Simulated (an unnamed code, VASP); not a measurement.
# SnO2: VASP beside the unnamed code

Aim: how closely do two programs agree when they are given the same cell, functional and k mesh? The cell is taken from a series of runs on this material, whose earlier steps may have relaxed, scaled, displaced or heated it; both programs get it as it stands.

Method: plane waves, with VASP 6.6.1 beside it; PBE, in the unnamed code.

### Step 1. Set-up

The cell holds 3 atoms: 1 Sn and 2 O. Cell: a = 3.194 Å, b = 3.125 Å, c = 28.700 Å, α = 90.0°, β = 90.0°, γ = 120.7°. Vacuum lies along c.

Structure file:

```xyz
3
Lattice="3.1945 0.0000 0.0000 -1.5972 2.6859 0.0000 0.0000 0.0000 28.7000" Properties=species:S:1:pos:R:3
Sn    0.0000    1.7851   10.0000
O     1.5972    0.8981   11.2267
O     1.5972    0.8981    8.7733
```

### Step 2. VASP: zone-centre phonons, PBE, pair 1

Second derivatives magnify differences that forces hide, and they need a tight electronic threshold.

Lines of VASP's logs that name or quote its potential files are left out.

The input, INCAR:

```
SYSTEM = SnO2
PREC = Accurate
ENCUT = 600
EDIFF = 1E-08
NELM = 120
ISMEAR = 0
SIGMA = 0.01
LREAL = .FALSE.
ALGO = Normal
GGA = PE
NBANDS = 19
LORBIT = 11
LWAVE = .FALSE.
LCHARG = .FALSE.
ISIF = 2
LDIPOL = .TRUE.
IDIPOL = 3
DIPOL = 0.5 0.5 0.348
LVHAR = .TRUE.
IBRION = 8
LASPH = .TRUE.
GGA_COMPAT = .FALSE.
EFERMI = MIDGAP
NELMDL = -8
KPAR = 2
```

The input, POSCAR:

```
SnO2
1.0
    3.1944688019      0.0000000000      0.0000000000
   -1.5972344009      2.6859137224      0.0000000000
    0.0000000000      0.0000000000     28.7000000000
Sn O
1 2
Direct
    0.3323082019      0.6646164038      0.3484320557
    0.6671792324      0.3343584648      0.3911755774
    0.6671792324      0.3343584648      0.3056885341
```

The input, KPOINTS:

```
Automatic mesh
0
Gamma
12 12 1
0 0 0
```

PAW data sets: Sn_d and O (PBE family, release 64).

Launch:

```console
mpirun -np 2 vasp_std
```

Numbers of over 12 decimals in the logs are rounded to 6 here.

The program printed:

```text
[banner, memory and clock lines left out]
running    2 mpi-ranks, on    1 nodes
 distrk:  each k-point on    1 cores,    2 groups
 distr:  one band on    1 cores,    1 groups

 POSCAR found type information on POSCAR SnO
 POSCAR found :  2 types and       3 ions
 LDA part: xc-table for (Slater+PW92), standard interpolation
 POSCAR, INCAR and KPOINTS ok, starting setup
 FFT: planning ... GRIDC
 FFT: planning ... GRID_SOFT
 FFT: planning ... GRID
 WAVECAR not read
 entering main loop
       N       E                     dE             d eps       ncg     rms          rms(c)
DAV:   1     0.254769443905E+03    0.25477E+03   -0.12254E+04  1770   0.125E+03
DAV:   2     0.182536267183E+02   -0.23652E+03   -0.22828E+03  2321   0.284E+02
DAV:   3    -0.184726094629E+02   -0.36726E+02   -0.35996E+02  1916   0.134E+02
DAV:   4    -0.196953647457E+02   -0.12228E+01   -0.12216E+01  2345   0.301E+01
DAV:   5    -0.197146133643E+02   -0.19249E-01   -0.19247E-01  2138   0.374E+00
DAV:   6    -0.197153986859E+02   -0.78532E-03   -0.78529E-03  2310   0.754E-01
DAV:   7    -0.197154365971E+02   -0.37911E-04   -0.37911E-04  2365   0.130E-01
DAV:   8    -0.197154368044E+02   -0.20729E-06   -0.20732E-06  2306   0.102E-02    0.102E+01
DAV:   9    -0.167686492699E+02    0.29468E+01   -0.15603E+01  2647   0.669E+01    0.435E+00
DAV:  10    -0.167406272520E+02    0.28022E-01   -0.10814E+00  1788   0.797E+00    0.219E+00
DAV:  11    -0.167077670476E+02    0.32860E-01   -0.15148E-01  2252   0.307E+00    0.709E-01
DAV:  12    -0.167025484919E+02    0.52186E-02   -0.18091E-02  2628   0.173E+00    0.155E-01
DAV:  13    -0.167035148904E+02   -0.96640E-03   -0.26446E-03  2056   0.501E-01    0.512E-02
DAV:  14    -0.167036990357E+02   -0.18415E-03   -0.58476E-04  2696   0.286E-01    0.277E-02
[...]
DAV:  21    -0.167041013972E+02   -0.82707E-06   -0.45690E-08  1804   0.112E-03    0.314E-04
DAV:  22    -0.167041017898E+02   -0.39262E-06   -0.25338E-08  1675   0.861E-04    0.102E-04
DAV:  23    -0.167041021468E+02   -0.35698E-06   -0.60757E-09  1710   0.410E-04    0.169E-04
DAV:  24    -0.167041023770E+02   -0.23020E-06   -0.35433E-09  1631   0.362E-04    0.394E-05
DAV:  25    -0.167041025488E+02   -0.17182E-06   -0.11253E-09  1683   0.294E-04    0.644E-05
DAV:  26    -0.167041025817E+02   -0.32860E-07   -0.20169E-10  1742   0.203E-04    0.120E-05
DAV:  27    -0.167041026105E+02   -0.28791E-07   -0.12615E-12  1598   0.885E-05    0.535E-06
DAV:  28    -0.167041026183E+02   -0.78726E-08    0.99481E-11  1581   0.704E-05
   1 F= -.16704103E+02 E0= -.16704103E+02  d E =0.000000E+00
 Linear response reoptimize wavefunctions to high precision
DAV:   1    -0.167041026217E+02   -0.34024E-08    0.11310E-10  1572   0.416E-05
DAV:   2    -0.167041026218E+02   -0.47294E-10    0.12174E-10  1415   0.178E-05
 Linear response DOF=           6
 Linear response progress:
  Degree of freedom:   1/  6
       N       E                     dE             d eps       ncg     rms          rms(c)
RMM:   1    -0.199872899743E+00   -0.19987E+00    0.16345E+00  3545   0.171E+01
RMM:   2    -0.205580821899E+00   -0.57079E-02   -0.17310E-02  5096   0.107E+00    0.966E-02
RMM:   3    -0.205237903849E+00    0.34292E-03   -0.14315E-03  5135   0.266E-01    0.531E-02
RMM:   4    -0.204773652532E+00    0.46425E-03   -0.14583E-04  5365   0.928E-02    0.268E-02
RMM:   5    -0.204544748248E+00    0.22890E-03   -0.32060E-05  5406   0.417E-02    0.636E-03
RMM:   6    -0.204540859098E+00    0.38892E-05   -0.44770E-06  5874   0.149E-02    0.272E-03
RMM:   7    -0.204551920461E+00   -0.11061E-04   -0.15978E-06  5748   0.556E-03    0.351E-04
RMM:   8    -0.204552215945E+00   -0.29548E-06   -0.37928E-07  5857   0.214E-03    0.313E-04
RMM:   9    -0.204554438045E+00   -0.22221E-05   -0.45457E-07  5836   0.925E-04    0.227E-05
RMM:  10    -0.204554477357E+00   -0.39312E-07   -0.19376E-07  6123   0.393E-04    0.278E-05
RMM:  11    -0.204554571748E+00   -0.94391E-07   -0.15073E-07  6117   0.188E-04    0.161E-05
RMM:  12    -0.204554634751E+00   -0.63003E-07   -0.95187E-08  6055   0.102E-04    0.385E-06
RMM:  13    -0.204554652006E+00   -0.17255E-07   -0.50478E-08  5937   0.630E-05    0.125E-06
RMM:  14    -0.204554658631E+00   -0.66259E-08   -0.21540E-08  5184   0.441E-05    0.851E-07
 first order change of Fermi-energy  -0.10178E-04
 force on displaced ion       1 direction 1 :  -8.478  -0.003   0.000
 Linear response progress:
  Degree of freedom:   2/  6
       N       E                     dE             d eps       ncg     rms          rms(c)
RMM:   1    -0.199193604940E+00   -0.19919E+00    0.16673E+00  2061   0.171E+01
RMM:   2    -0.204984291204E+00   -0.57907E-02   -0.17505E-02  2974   0.107E+00    0.968E-02
RMM:   3    -0.204634709671E+00    0.34958E-03   -0.14176E-03  3010   0.262E-01    0.533E-02
RMM:   4    -0.204180078446E+00    0.45463E-03   -0.14716E-04  3139   0.910E-02    0.270E-02
RMM:   5    -0.203956289320E+00    0.22379E-03   -0.31424E-05  3172   0.408E-02    0.715E-03
RMM:   6    -0.203945693515E+00    0.10596E-04   -0.37380E-06  3408   0.152E-02    0.331E-03
RMM:   7    -0.203955131537E+00   -0.94380E-05   -0.49490E-07  3358   0.582E-03    0.341E-04
RMM:   8    -0.203956736738E+00   -0.16052E-05   -0.58412E-08  3444   0.224E-03    0.213E-04
RMM:   9    -0.203958354365E+00   -0.16176E-05   -0.93782E-08  3401   0.962E-04    0.368E-05
[...]
RMM:  14    -0.230897781238E+00    0.73285E-05   -0.12968E-06  3236   0.136E-03    0.157E-04
RMM:  15    -0.230893841042E+00    0.39402E-05   -0.19872E-07  3447   0.513E-04    0.262E-04
RMM:  16    -0.230888299511E+00    0.55415E-05    0.28488E-07  3289   0.534E-04    0.333E-05
RMM:  17    -0.230887358883E+00    0.94063E-06   -0.18588E-07  3470   0.179E-04    0.650E-05
RMM:  18    -0.230886734045E+00    0.62484E-06   -0.56247E-08  3266   0.166E-04    0.208E-05
RMM:  19    -0.230886503111E+00    0.23093E-06    0.27862E-08  3413   0.726E-05    0.105E-05
RMM:  20    -0.230886324154E+00    0.17896E-06    0.21434E-08  3221   0.658E-05    0.298E-06
RMM:  21    -0.230886329487E+00   -0.53330E-08   -0.22479E-08  3330   0.263E-05    0.204E-06
 first order change of Fermi-energy   0.12650E+00
 force on displaced ion       1 direction 3 :   0.000   0.010 -17.826
 Linear response progress:
  Degree of freedom:   4/  6
       N       E                     dE             d eps       ncg     rms          rms(c)
RMM:   1    -0.365521831988E+00   -0.36552E+00    0.24375E-01  5949   0.378E+00
RMM:   2    -0.354918949563E+00    0.10603E-01   -0.89984E-03  4720   0.100E+00    0.174E-01
RMM:   3    -0.356492065417E+00   -0.15731E-02   -0.12041E-03  4994   0.279E-01    0.949E-02
RMM:   4    -0.358002631073E+00   -0.15106E-02   -0.39905E-04  4757   0.156E-01    0.156E-02
RMM:   5    -0.357942785464E+00    0.59846E-04   -0.36435E-05  5311   0.452E-02    0.440E-03
RMM:   6    -0.357877679009E+00    0.65106E-04   -0.64399E-06  5519   0.176E-02    0.181E-03
RMM:   7    -0.357882791649E+00   -0.51126E-05   -0.18455E-06  5659   0.679E-03    0.951E-04
RMM:   8    -0.357882910636E+00   -0.11899E-06   -0.92403E-07  5596   0.293E-03    0.405E-04
RMM:   9    -0.357882670797E+00    0.23984E-06   -0.13595E-06  5695   0.121E-03    0.120E-04
RMM:  10    -0.357882944190E+00   -0.27339E-06   -0.44428E-07  5799   0.516E-04    0.533E-05
RMM:  11    -0.357882901303E+00    0.42886E-07   -0.37968E-08  5742   0.216E-04    0.145E-05
RMM:  12    -0.357883141770E+00   -0.24047E-06   -0.30137E-08  5849   0.107E-04    0.581E-06
RMM:  13    -0.357883122797E+00    0.18972E-07   -0.95510E-08  6113   0.601E-05    0.130E-06
RMM:  14    -0.357883148943E+00   -0.26146E-07    0.27376E-08  5521   0.362E-05    0.825E-07
RMM:  15    -0.357883139356E+00    0.95872E-08   -0.14452E-08  4748   0.282E-05    0.244E-07
 first order change of Fermi-energy   0.17579E-03
 force on displaced ion       2 direction 1 :  -1.514  -0.004   0.001
 Linear response progress:
  Degree of freedom:   5/  6
       N       E                     dE             d eps       ncg     rms          rms(c)
RMM:   1    -0.364170715876E+00   -0.36417E+00    0.25211E-01  3466   0.379E+00
RMM:   2    -0.354600100042E+00    0.95706E-02   -0.88606E-03  2734   0.101E+00    0.169E-01
RMM:   3    -0.356227998141E+00   -0.16279E-02   -0.12033E-03  2910   0.278E-01    0.928E-02
RMM:   4    -0.357741566950E+00   -0.15136E-02   -0.39536E-04  2984   0.155E-01    0.241E-02
RMM:   5    -0.357745161036E+00   -0.35941E-05   -0.39322E-05  3178   0.460E-02    0.117E-02
RMM:   6    -0.357640554717E+00    0.10461E-03   -0.85656E-06  3159   0.222E-02    0.189E-03
RMM:   7    -0.357640525107E+00    0.29611E-07   -0.13406E-06  3308   0.692E-03    0.122E-03
RMM:   8    -0.357648017181E+00   -0.74921E-05   -0.37790E-07  3147   0.358E-03    0.211E-04
RMM:   9    -0.357647411117E+00    0.60606E-06   -0.46961E-08  3193   0.128E-03    0.986E-05
RMM:  10    -0.357647821376E+00   -0.41026E-06    0.64857E-09  3368   0.537E-04    0.422E-05
RMM:  11    -0.357647758232E+00    0.63144E-07    0.69396E-08  3405   0.230E-04    0.164E-05
RMM:  12    -0.357647909132E+00   -0.15090E-06    0.19310E-08  3317   0.107E-04    0.108E-05
RMM:  13    -0.357647879344E+00    0.29788E-07    0.16140E-08  3344   0.517E-05    0.179E-06
RMM:  14    -0.357647875431E+00    0.39127E-08   -0.32684E-09  3479   0.300E-05    0.162E-06
 first order change of Fermi-energy   0.44740E-01
 force on displaced ion       2 direction 2 :  -0.000  -2.088  -0.329
 Linear response progress:
  Degree of freedom:   6/  6
       N       E                     dE             d eps       ncg     rms          rms(c)
RMM:   1    -0.407872610078E+00   -0.40787E+00    0.31810E-01  3726   0.428E+00
RMM:   2    -0.391680362894E+00    0.16192E-01   -0.22599E-02  3160   0.111E+00    0.426E-01
RMM:   3    -0.393783191005E+00   -0.21028E-02   -0.19697E-02  3044   0.784E-01    0.490E-01
[... 3 lines left out ...]
RMM:   7    -0.390573211305E+00   -0.19419E-04   -0.57502E-06  2981   0.186E-02    0.258E-03
RMM:   8    -0.390598294521E+00   -0.25083E-04   -0.13787E-06  3236   0.726E-03    0.132E-03
RMM:   9    -0.390657067310E+00   -0.58773E-04   -0.22363E-06  2999   0.578E-03    0.755E-04
RMM:  10    -0.390666949337E+00   -0.98820E-05   -0.37305E-07  3293   0.244E-03    0.361E-04
RMM:  11    -0.390676489236E+00   -0.95399E-05   -0.69661E-07  3055   0.192E-03    0.189E-04
RMM:  12    -0.390676629568E+00   -0.14033E-06   -0.15924E-06  3202   0.927E-04    0.133E-04
RMM:  13    -0.390675179286E+00    0.14503E-05    0.46989E-07  3392   0.665E-04    0.551E-05
RMM:  14    -0.390673170857E+00    0.20084E-05   -0.20551E-07  3175   0.356E-04    0.281E-05
RMM:  15    -0.390671305007E+00    0.18659E-05   -0.45910E-08  3309   0.203E-04    0.198E-05
RMM:  16    -0.390669811378E+00    0.14936E-05   -0.13271E-07  3258   0.148E-04    0.895E-06
RMM:  17    -0.390669208140E+00    0.60324E-06    0.16133E-07  3263   0.104E-04    0.348E-06
RMM:  18    -0.390669006038E+00    0.20210E-06    0.34525E-08  3348   0.691E-05    0.246E-06
RMM:  19    -0.390668925134E+00    0.80904E-07   -0.13322E-07  3246   0.501E-05    0.101E-06
RMM:  20    -0.390668942100E+00   -0.16965E-07    0.21380E-08  3249   0.354E-05    0.715E-07
RMM:  21    -0.390668967382E+00   -0.25282E-07    0.83645E-09  3163   0.308E-05    0.416E-07
RMM:  22    -0.390669015670E+00   -0.48289E-07   -0.11049E-08  3245   0.296E-05    0.239E-07
RMM:  23    -0.390669029984E+00   -0.14314E-07   -0.31357E-09  2917   0.257E-05    0.120E-07
RMM:  24    -0.390669039271E+00   -0.92869E-08    0.92729E-09  2812   0.254E-05    0.467E-08
 first order change of Fermi-energy  -0.80106E+00
 force on displaced ion       2 direction 3 :  -0.000  -0.396 -17.839
 Linear response finished
```

Parts of OUTCAR (step 2):

```text
ion  position               nearest neighbor table
   1  0.332  0.665  0.348-   3 2.18   2 2.18   3 2.20   3 2.20   2 2.20   2 2.20
   2  0.667  0.334  0.391-   1 2.18   1 2.20   1 2.20
   3  0.667  0.334  0.306-   1 2.18   1 2.20   1 2.20

  LATTYP: Found a base centered orthorhombic cell.
 ALAT       =     3.1944688019
 B/A-ratio  =     1.6816027258
 C/A-ratio  =     8.9842793215

 Subroutine GETGRP returns: Found  4 space group operations
 (whereof  2 operations were pure point group operations)

The static configuration has the point symmetry C_1h.
 The point group associated with its full space group is C_2v.

 Found     43 irreducible k-points:

   k-points           NKPTS =     43   k-points in BZ     NKDIM =     43   number of bands    NBANDS=     19

   dimension x,y,z NGX =    28 NGY =   28 NGZ =  240
   dimension x,y,z NGXF=    56 NGYF=   56 NGZF=  480

   ENCUT  =  600.0 eV  44.10 Ry    6.64 a.u.   6.38  6.24 57.32*2*pi/ulx,y,z

   NELECT =      26.0000    total number of electrons

 k-points in reciprocal lattice and weights: Automatic mesh
   0.00000000  0.00000000  0.00000000       0.007
   0.08333333  0.00000000  0.00000000       0.028
   0.16666667  0.00000000  0.00000000       0.028
   0.25000000  0.00000000  0.00000000       0.028
   0.33333333  0.00000000  0.00000000       0.028
   0.41666667  0.00000000  0.00000000       0.028
   0.50000000  0.00000000  0.00000000       0.014
   0.00000000  0.08333333  0.00000000       0.014
   0.08333333  0.08333333  0.00000000       0.028
[...]
0.16666667  0.41666667  0.00000000       0.014
   0.00000000  0.50000000  0.00000000       0.007

 dipolmoment           0.000000      0.000000     -0.000000 electrons x Angstroem

 average (electrostatic) potential at core
       1-112.4659       2 -80.3032       3 -80.3032

  Total       -2.1332777     -0.6044538      0.0786770     -0.0000000      0.0000000      0.0000000
  in kB      -13.8798692     -3.9327931      0.5119005     -0.0000000      0.0000000      0.0000000
  external PRESSURE =      -5.7669206 kB  Pullay stress =       0.0000000 kB

  energy-cutoff  :      600.00
  volume of cell :      246.25
      direct lattice vectors                 reciprocal lattice vectors
     3.194468802  0.000000000  0.000000000     0.313041091  0.186156389  0.000000000
    -1.597234401  2.685913722  0.000000000     0.000000000  0.372312778  0.000000000
     0.000000000  0.000000000 28.700000000     0.000000000  0.000000000  0.034843206

 POSITION                                       TOTAL-FORCE (eV/Angst)
 -----------------------------------------------------------------------------------
      0.00000      1.78510     10.00000        -0.000000     -0.010030      0.000000
      1.59723      0.89806     11.22674         0.000000      0.005015      0.064013
      1.59723      0.89806      8.77326         0.000000      0.005015     -0.064013
 -----------------------------------------------------------------------------------
    total drift:                                0.000000      0.000869     -0.000073

 Eigenvectors and eigenvalues of the dynamical matrix
 ----------------------------------------------------

   1 f  =   18.497457 THz   116.222951 2PiTHz  617.008754 cm-1    76.499301 meV
             X         Y         Z           dx          dy          dz
      0.000000  1.785102 10.000000     0.000000    0.010702    0.000000
      1.597234  0.898058 11.226739    -0.000000   -0.014280   -0.706922
      1.597234  0.898058  8.773261    -0.000000   -0.014280    0.706922

   2 f  =   15.526190 THz    97.553928 2PiTHz  517.897948 cm-1    64.211133 meV
             X         Y         Z           dx          dy          dz
      0.000000  1.785102 10.000000    -0.000000    0.000000    0.395716
      1.597234  0.898058 11.226739    -0.000000   -0.018202   -0.649133
      1.597234  0.898058  8.773261     0.000000    0.018202   -0.649133

   3 f  =    9.518915 THz    59.809105 2PiTHz  317.516819 cm-1    39.367051 meV
             X         Y         Z           dx          dy          dz
      0.000000  1.785102 10.000000    -0.000000   -0.460379    0.000000
      1.597234  0.898058 11.226739     0.000000    0.627507   -0.016161
      1.597234  0.898058  8.773261     0.000000    0.627507    0.016161

   4 f  =    9.086786 THz    57.093963 2PiTHz  303.102570 cm-1    37.579912 meV
             X         Y         Z           dx          dy          dz
      0.000000  1.785102 10.000000     0.459780   -0.000000    0.000000
      1.597234  0.898058 11.226739    -0.627934    0.000000   -0.000000
      1.597234  0.898058  8.773261    -0.627934    0.000000    0.000000

   5 f/i=    0.004735 THz     0.029754 2PiTHz    0.157959 cm-1     0.019584 meV
             X         Y         Z           dx          dy          dz
      0.000000  1.785102 10.000000     0.000000   -0.887658   -0.000000
      1.597234  0.898058 11.226739     0.000000   -0.325625   -0.000141
      1.597234  0.898058  8.773261     0.000000   -0.325625    0.000141

   6 f/i=    0.010350 THz     0.065028 2PiTHz    0.345226 cm-1     0.042803 meV
             X         Y         Z           dx          dy          dz
      0.000000  1.785102 10.000000     0.888033    0.000000   -0.000000
      1.597234  0.898058 11.226739     0.325113    0.000000    0.000000
      1.597234  0.898058  8.773261     0.325113    0.000000   -0.000000

   7 f/i=    1.111615 THz     6.984485 2PiTHz   37.079496 cm-1     4.597270 meV
             X         Y         Z           dx          dy          dz
      0.000000  1.785102 10.000000    -0.000000    0.000000   -0.917883
      1.597234  0.898058 11.226739     0.000000   -0.030934   -0.278906
      1.597234  0.898058  8.773261    -0.000000    0.030934   -0.278906

   8 f/i=    2.809609 THz    17.653292 2PiTHz   93.718457 cm-1    11.619603 meV
             X         Y         Z           dx          dy          dz
      0.000000  1.785102 10.000000     0.000000    0.000000   -0.030007
      1.597234  0.898058 11.226739    -0.000000    0.706195   -0.028948
      1.597234  0.898058  8.773261     0.000000   -0.706195   -0.028948

   9 f/i=    4.341743 THz    27.279977 2PiTHz  144.824963 cm-1    17.955999 meV
             X         Y         Z           dx          dy          dz
      0.000000  1.785102 10.000000    -0.000000    0.000000   -0.000000
      1.597234  0.898058 11.226739     0.707107    0.000000   -0.000000
      1.597234  0.898058  8.773261    -0.707107   -0.000000   -0.000000

 ELASTIC MODULI CONTR FROM IONIC RELAXATION (kBar)
 Direction    XX          YY          ZZ          XY          YZ          ZX
 --------------------------------------------------------------------------------
 XX          -8.8856     -5.3658    -60.0767     -0.0000     -0.0000      0.0000
 YY          -5.3658    -20.0047    -71.6129     -0.0000      0.0000      0.0000
 ZZ         -60.0767    -71.6129   -480.6578     -0.0000      0.0000      0.0000
 XY          -0.0000     -0.0000     -0.0000     -1.8404     -0.0000      0.0000
 YZ          -0.0000      0.0000     -0.0000     -0.0000     -0.2102     -0.0000
 ZX           0.0000      0.0000      0.0000      0.0000     -0.0000     -0.0000
 --------------------------------------------------------------------------------

 vacuum level on the upper side and lower side of the slab         2.158         2.158
```

The gap is read on the k-mesh alone, so it is an upper bound where the band edges lie off the mesh. Energies printed during the response cycles are not total energies of the cell.

### A fault in the set-up: the dipole correction in a response run

The input of VASP's phonon run in step 2 combines linear response (IBRION = 8) with the dipole correction (LDIPOL). VASP doesn't warn of that, but in this version the combination can spoil the modes that move atoms along the normal. The modes show it: a free slab can be moved in any direction at no cost, so three of them must be zero, yet only two lie within 10 cm⁻¹ of zero.

The rerun leaves the dipole correction out. Changes to INCAR:

```diff
-LDIPOL = .TRUE.
-IDIPOL = 3
-DIPOL = 0.5 0.5 0.348
-LVHAR = .TRUE.
-KPAR = 2
+KPAR = 8
```

KPAR shares the k points among the ranks. Before and after:

| run | LDIPOL |
| --- | --- |
| first run | on |
| rerun | off |
| finite displacements | on |

The modes in cm⁻¹, with imaginary ones negative and each column sorted, so that a row need not be the same vibration throughout:

| no. | first run | rerun | finite displacements |
| --- | --- | --- | --- |
| 1 | -144.8 | -144.8 | -147.5 |
| 2 | -93.7 | -93.6 | -96.5 |
| 3 | -37.1 | -0.3 | -0.2 |
| 4 | -0.3 | -0.2 | -0.1 |
| 5 | -0.2 | 0.3 | 0.2 |
| 6 | 303.1 | 303.1 | 303.1 |
| 7 | 317.5 | 317.5 | 317.7 |
| 8 | 517.9 | 490.6 | 493.2 |
| 9 | 617.0 | 616.3 | 616.2 |

Finite displacements (IBRION = 6) are an independent check, and do work with the dipole correction. Row by row, the rerun and that check differ by at most 3.0 cm⁻¹. Differences are taken before rounding. The first run was on 2 MPI ranks of Intel Xeon 6975P-C (Granite Rapids), shared host. The new runs used another build of VASP 6.6.1, on 8 MPI ranks of AMD EPYC (Zen 3) in a virtual machine, shared host.

Row by row, the first run and the rerun differ most at no. 3 (-37.1 against -0.3 cm⁻¹) and no. 8 (517.9 against 490.6 cm⁻¹). The new values replace the first ones. The other numbers above are still those of the first settings.

(Part 1 of 3 ends here.)

[Lines on the potential files, build, host, timing and source positions are cut from VASP's logs without a mark.]

[Logs are printed without paths, hosts, clocks, repeated set-up lines and the standing remarks that a program may print on its own settings, such as how far it seeks lower states.]

[Hosts, paths, dates, database ids (printed as entryN), source tags and the programs' standing remarks are cut or masked in the printed files.]

[VASP runs that did not converge can be left out without a line of their own.]
